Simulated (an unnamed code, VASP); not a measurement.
# SnSe2: VASP beside the unnamed code, part 3 of 3

Aim: how closely do two programs agree when they are given the same cell, functional and k mesh? The cell is taken from a series of runs on this material, whose earlier steps may have relaxed, scaled, displaced or heated it; both programs get it as it stands.

VASP 6.6.1 and the unnamed code.

So far: The structure; the unnamed code: zone-centre phonons, PBE, pair 1; VASP: zone-centre phonons, PBE, pair 1; Side by side.

## (5) VASP: zone-centre phonons, PBE, pair 2

Level of this step: PBE; plane waves and PAW (Sn_d, Se) (VASP).

Second derivatives magnify differences that forces hide, and they need a tight electronic threshold.

File INCAR:

```
SYSTEM = SnSe2
PREC = Accurate
ENCUT = 500
EDIFF = 1E-08
NELM = 120
ISMEAR = 0
SIGMA = 0.1
LREAL = .FALSE.
ALGO = Normal
GGA = PE
NBANDS = 19
LORBIT = 11
LWAVE = .FALSE.
LCHARG = .FALSE.
ISIF = 2
LDIPOL = .TRUE.
IDIPOL = 3
DIPOL = 0.5 0.5 0.328
LVHAR = .TRUE.
IBRION = 8
LASPH = .TRUE.
GGA_COMPAT = .FALSE.
NELMDL = -8
KPAR = 2
```

File POSCAR:

```
SnSe2
1.0
    3.8321368400      0.0000000000      0.0000000000
   -1.9160684200      3.2858691626      0.0000000000
    0.0000000000      0.0000000000     30.4600000000
Sn Se
1 2
Direct
    0.3330415560      0.6660831120      0.3282994091
    0.6668125553      0.3336251107      0.3848816432
    0.6668125553      0.3336251107      0.2717171750
```

File KPOINTS:

```
Automatic mesh
0
Gamma
12 12 1
0 0 0
```

PAW data sets: Sn_d and Se (PBE family, release 64).

Started as:

```bash
$ mpirun -np 2 vasp_std
```

Numbers of over 12 decimals in the logs are rounded to 6 here.

What it wrote:

```text
[... set-up lines as in an earlier step ...]
 entering main loop
       N       E                     dE             d eps       ncg     rms          rms(c)
DAV:   1     0.175073903833E+03    0.17507E+03   -0.10204E+04  1962   0.990E+02
DAV:   2     0.958892239232E+01   -0.16548E+03   -0.16106E+03  2273   0.214E+02
DAV:   3    -0.108210039865E+02   -0.20410E+02   -0.20287E+02  2028   0.863E+01
DAV:   4    -0.114345023943E+02   -0.61350E+00   -0.61249E+00  2190   0.183E+01
[...]
DAV:  26    -0.110748214533E+02   -0.63023E-07    0.14805E-09  1622   0.585E-05    0.335E-05
DAV:  27    -0.110748214898E+02   -0.36466E-07    0.15080E-09  1474   0.460E-05    0.315E-05
DAV:  28    -0.110748214971E+02   -0.73101E-08    0.17920E-09  1437   0.254E-05
   1 F= -.11074821E+02 E0= -.11073216E+02  d E =-.321102E-02
 Linear response reoptimize wavefunctions to high precision
DAV:   1    -0.110748214993E+02   -0.22392E-08    0.18296E-09  1579   0.157E-05
DAV:   2    -0.110748214993E+02   -0.90949E-11    0.18386E-09  1123   0.720E-06
[...]
RMM:  11    -0.787976214913E-01   -0.11079E-06   -0.98162E-08  3720   0.365E-05    0.754E-06
RMM:  12    -0.787976576560E-01   -0.36165E-07    0.57243E-08  3385   0.152E-05    0.265E-06
RMM:  13    -0.787976654723E-01   -0.78163E-08    0.46569E-09  3534   0.597E-06    0.104E-06
 first order change of Fermi-energy   0.22042E-01
 force on displaced ion       2 direction 2 :  -0.000   0.043  -0.021
 Linear response progress:
  Degree of freedom:   6/  6
       N       E                     dE             d eps       ncg     rms          rms(c)
RMM:   1    -0.131509823230E+00   -0.13151E+00    0.10593E-02  3895   0.169E+00
RMM:   2    -0.110306091173E+00    0.21204E-01   -0.11956E-02  3267   0.547E-01    0.194E-01
RMM:   3    -0.108346922512E+00    0.19592E-02   -0.70475E-03  3047   0.289E-01    0.155E-01
RMM:   4    -0.107006374911E+00    0.13405E-02   -0.81804E-04  2939   0.121E-01    0.431E-02
[...]
RMM:  22    -0.107377604947E+00   -0.55808E-07    0.34151E-09  3143   0.401E-06    0.354E-07
RMM:  23    -0.107377634688E+00   -0.29741E-07   -0.26271E-10  2589   0.240E-06    0.182E-07
RMM:  24    -0.107377637997E+00   -0.33087E-08    0.12648E-09  1596   0.123E-06    0.830E-08
 first order change of Fermi-energy   0.43155E+00
 force on displaced ion       2 direction 3 :   0.000  -0.020 -10.232
 Linear response finished
```

Hardware: 2 MPI ranks of Intel Xeon 6975P-C (Granite Rapids), shared host.

OUTCAR, selected parts (step 5):

```text
  Total       -0.5108319     -0.1394686      0.0385603      0.0000000      0.0000000      0.0000000
  in kB       -2.1338673     -0.5825938      0.1610758      0.0000000      0.0000000      0.0000000
  external PRESSURE =      -0.8517951 kB  Pullay stress =       0.0000000 kB

 POSITION                                       TOTAL-FORCE (eV/Angst)
 -----------------------------------------------------------------------------------
     -0.00000      2.18866     10.00000         0.000000     -0.000115      0.000000
      1.91607      1.09625     11.72349         0.000000      0.000058      0.014824
      1.91607      1.09625      8.27651         0.000000      0.000058     -0.014824
 -----------------------------------------------------------------------------------
    total drift:                                0.000000      0.000745      0.000087

[... 2 further parts left out ...]
```

## (6) the unnamed code: zone-centre phonons, PBE, pair 2

The same cell, functional, mesh and smearing now go to the unnamed code, which takes its cutoff from its data sets.

The cell is taken from a series of runs on this material, whose earlier steps may have relaxed, scaled, displaced or heated it; both programs get it as it stands.

File input.yaml:

```yaml
crystal:
  lattice:
    - [3.83213684, 0.0, 0.0]
    - [-1.91606842, 3.2858691626, 0.0]
    - [0.0, 0.0, 30.46]
  atoms:
    - { symbol: Sn, position: [0.333041556, 0.666083112, 0.3282994091] }
    - { symbol: Se, position: [0.6668125553, 0.3336251107, 0.3848816432] }
    - { symbol: Se, position: [0.6668125553, 0.3336251107, 0.271717175] }
  periodic: [true, true, false]
kpoints:
  mp_grid: { grid: [12, 12, 1] }
hamiltonian:
  xc: pbe
  pseudopotentials: { kind: paw, paw: { folder: soft_1 } }
scf:
  occupations: { method: gaussian, width: 0.1 }
output:
  eigenvalues: true
phonons:
  method: dfpt
```

Started as:

```bash
$ dft run input.yaml --threads 4 --pin off --max-ram 16384MiB --backend cpu --events-out ev --progress --plain --runs-dir out
```

What it wrote:

```text
[...]
Crystal: 3 atoms, lattice volume = 383.549 Å³
Basis set: ecut = 420 eV, 7505 PW (Γ), exchange–correlation on 54×54×432 points (8 copies of the dense FFT grid, shifted against one another)
Bands: 28, of which v1, the nominal top of the filled ones, is band 23 counted from 1 (22 counted from 0)
Symmetry: 4 space group operations
[...]
k-point 42: bands = [... 19 lower, -9.1812, -9.0537, -7.3862, -6.1407, -4.7362, -2.7999, -0.7318, -0.2124, ... 1 higher]
  ° read free of the cell's end (the report's vacuum.weakly_bound_levels)
[...]
ASR residual: 8.517e-5 → 0.000e0 eV/Å²; symmetrization residual: 2.786e-5 eV/Å²
[...]
ASR residual per site (eV/Å²): 8.52e-5 2.75e-5 4.06e-5
  Γ frequencies (cm⁻¹): -88.10 -86.44 0.00 0.00 0.00 127.44 129.41 199.46 227.71
[...]
[key lines of the parts left out:]
SCF converged after 11 iterations
Free energy (F): -16962.693224 eV
Fermi energy:    -5.663336 eV
```

Elapsed: 2.3 min, on 4 threads of Arm Neoverse V1, shared host; peak memory 1.8 GiB.

## (7) Side by side

What differs besides the data sets and the points named for the pairs above, as far as they apply: the data sets hold 46 valence electrons in the unnamed code (on its PAW soft_1 files) and 26 in VASP. Total energies have different zeros and are not compared.

Compared:

| quantity | unnamed code | VASP | difference |
| --- | --- | --- | --- |
| frequency 3 of the sorted lists (cm⁻¹) | 0.0 | -45.5 | +45.5 |

That frequency is where the two lists differ most. Here are all the zone-centre modes by rising frequency (cm⁻¹; imaginary ones negative). Three are rigid translations and should lie at zero:

| program | modes |
| --- | --- |
| unnamed code | -88.1, -86.4, 0.0, 0.0, 0.0, 127.4, 129.4, 199.5, 227.7 |
| VASP | -88.2, -86.7, -45.5, -0.5, -0.1, 127.3, 129.6, 199.9, 223.1 |

Not compared: the zone-centre modes one by one (VASP has an acoustic mode far from zero). Where the cell holds vacuum, a pressure given here is an average over it and none of the material.

## (8) Results

```json
{"difference in frequency 3 of the sorted lists (zone-centre phonons, PBE, pair 1)": "45 cm⁻¹", "difference in frequency 3 of the sorted lists (zone-centre phonons, PBE, pair 2)": "45 cm⁻¹"}
```

What this shows: The difference in frequency 3 of the sorted lists is 45 cm⁻¹ (zone-centre phonons, PBE, pair 1). The data sets hold unlike numbers of valence electrons (46 in the unnamed code and 26 in VASP), so part of the differences may come from the potentials. What causes the difference of the zone-centre phonons, PBE, pair 1 pair stays open here. What causes the difference of the zone-centre phonons, PBE, pair 2 pair stays open here. 1 further pair of this series is not shown here. How closely two codes agree says nothing of how well the functional describes the real material.

## A fault in the set-up: the dipole correction in a response run

Step 3, named below, is in an earlier part.

The input of VASP's phonon run in step 3 combines linear response (IBRION = 8) with the dipole correction (LDIPOL). VASP doesn't warn of that, but in this version the combination can spoil the modes that move atoms along the normal. The modes show it: a free slab can be moved in any direction at no cost, so three of them must be zero, yet only two lie within 10 cm⁻¹ of zero.

The rerun leaves the dipole correction out. Changes to INCAR:

```diff
-LDIPOL = .TRUE.
-IDIPOL = 3
-DIPOL = 0.5 0.5 0.328
-LVHAR = .TRUE.
-KPAR = 2
+KPAR = 4
```

KPAR shares the k points among the ranks. Before and after:

| run | LDIPOL |
| --- | --- |
| first run | on |
| rerun | off |
| finite displacements | on |

The modes in cm⁻¹, with imaginary ones negative and each column sorted, so that a row need not be the same vibration throughout:

| no. | first run | rerun | finite displacements |
| --- | --- | --- | --- |
| 1 | -85.7 | -85.7 | -85.7 |
| 2 | -85.7 | -85.7 | -85.7 |
| 3 | -45.3 | -0.1 | -0.1 |
| 4 | -0.1 | -0.1 | -0.1 |
| 5 | -0.1 | 0.0 | 0.0 |
| 6 | 130.6 | 130.6 | 130.6 |
| 7 | 130.6 | 130.6 | 130.6 |
| 8 | 199.6 | 199.4 | 199.5 |
| 9 | 225.1 | 230.1 | 230.4 |

Finite displacements (IBRION = 6) are an independent check, and do work with the dipole correction. Row by row, the rerun and that check differ by at most 0.3 cm⁻¹. The first run was on 2 MPI ranks of Intel Xeon 6975P-C (Granite Rapids), shared host. The new runs used another build of VASP 6.6.1, on 4 MPI ranks of AMD EPYC (Zen 3) in a virtual machine, shared host.

Other runs of this study shared this setting, and were rerun too (modes are numbered from the lowest):

| run | quantity | first | rerun |
| --- | --- | --- | --- |
| PBE phonon run, first cell vector 3.832 Å (step 5) | mode 3 (cm⁻¹) | -45.5 | -0.5 |
|  | mode 9 (cm⁻¹) | 223.1 | 228.0 |

Row by row, the first run and the rerun differ most at no. 3 (-45.3 against -0.1 cm⁻¹) and no. 9 (225.1 against 230.1 cm⁻¹). These values supersede the first ones. Other numbers and conclusions above still rest on the first settings, and may be off too.

[Lines on the potential files, build, host, timing and source positions are cut from VASP's logs without a mark.]

[Logs are printed without paths, hosts, clocks, repeated set-up lines and the standing remarks that a program may print on its own settings, such as how far it seeks lower states.]

[Hosts, paths, dates, database ids (printed as entryN), source tags and the programs' standing remarks are cut or masked in the printed files.]

[VASP runs that did not converge can be left out without a line of their own.]
